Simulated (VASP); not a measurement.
## ZrS: vibrations by perturbation theory with LDA

The system is ZrS.

```
Zr S
1.0
     0.00000    2.56714    2.56714
     2.56714    0.00000    2.56714
     2.56714    2.56714    0.00000
Zr S
1 1
Direct
  0.00000 0.00000 0.00000
  0.50000 0.50000 0.50000
```

- Program: VASP 6.6.1
- Task: vibrations by perturbation theory
- Functional: LDA
- Potentials or basis: VASP PAW LDA potentials, release 64 (Zr_sv, S)
- Cutoff: 520 eV
- k mesh: 16 × 16 × 16
- Occupations: gaussian, width 0.15 eV
- Spin: no spin polarisation
- Dipole correction: no
- Further INCAR settings: ALGO = Normal; EDIFF = 1e-08; IBRION = 8; NSW = 1

- Highest phonon frequency at Γ, LO-TO splitting left out: 272 cm⁻¹

Phonon frequencies in cm⁻¹ (negative: imaginary):
```tsv
q point	frequencies
(0.000, 0.000, 0.000)	-2 -2 -2 272 272 272
```

Run time: 11 min on 1 thread of Oxide Virtual Turin-like Processor (shared host), peak memory 0.4 GiB.

A closer look at the VASP input:

The output of the VASP run above holds a warning:

```
Your highest band is occupied at some k-points! Unless you are
performing a calculation for an insulator or semiconductor, without
unoccupied bands, you have included TOO FEW BANDS!! Please increase
the parameter NBANDS in file INCAR to ensure that the highest band
is unoccupied at all k-points. It is always recommended to include
a few unoccupied bands to accelerate the convergence of
molecular-dynamics runs (even for insulators or semiconductors),
since the presence of unoccupied bands improves wavefunction
prediction and helps to suppress 'band-crossings'.
```

With 13 bands the highest one wasn't always empty. A run without an empty band can't tell whether further states should be occupied, and if they should, its results are off.

So the calculation was run again with this line in the INCAR, and nothing else changed:

```
NBANDS = 19
```

The warning no longer appears.

|  | first run | second run |
| --- | --- | --- |
| highest mode of the calculated cell (cm⁻¹) | 272 | 271 |

Here the values hardly move, which could only be known by checking.

Both runs used VASP 6.6.1, the later one in a build with local bug fixes. The second took 6.2 min on one core of an Intel Xeon 6975P-C, on a shared host.

Launch command:

```sh
cat potpaw_LDA.64/Zr_sv/POTCAR potpaw_LDA.64/S/POTCAR > POTCAR
mpirun -np 1 vasp_std > vasp.out
```
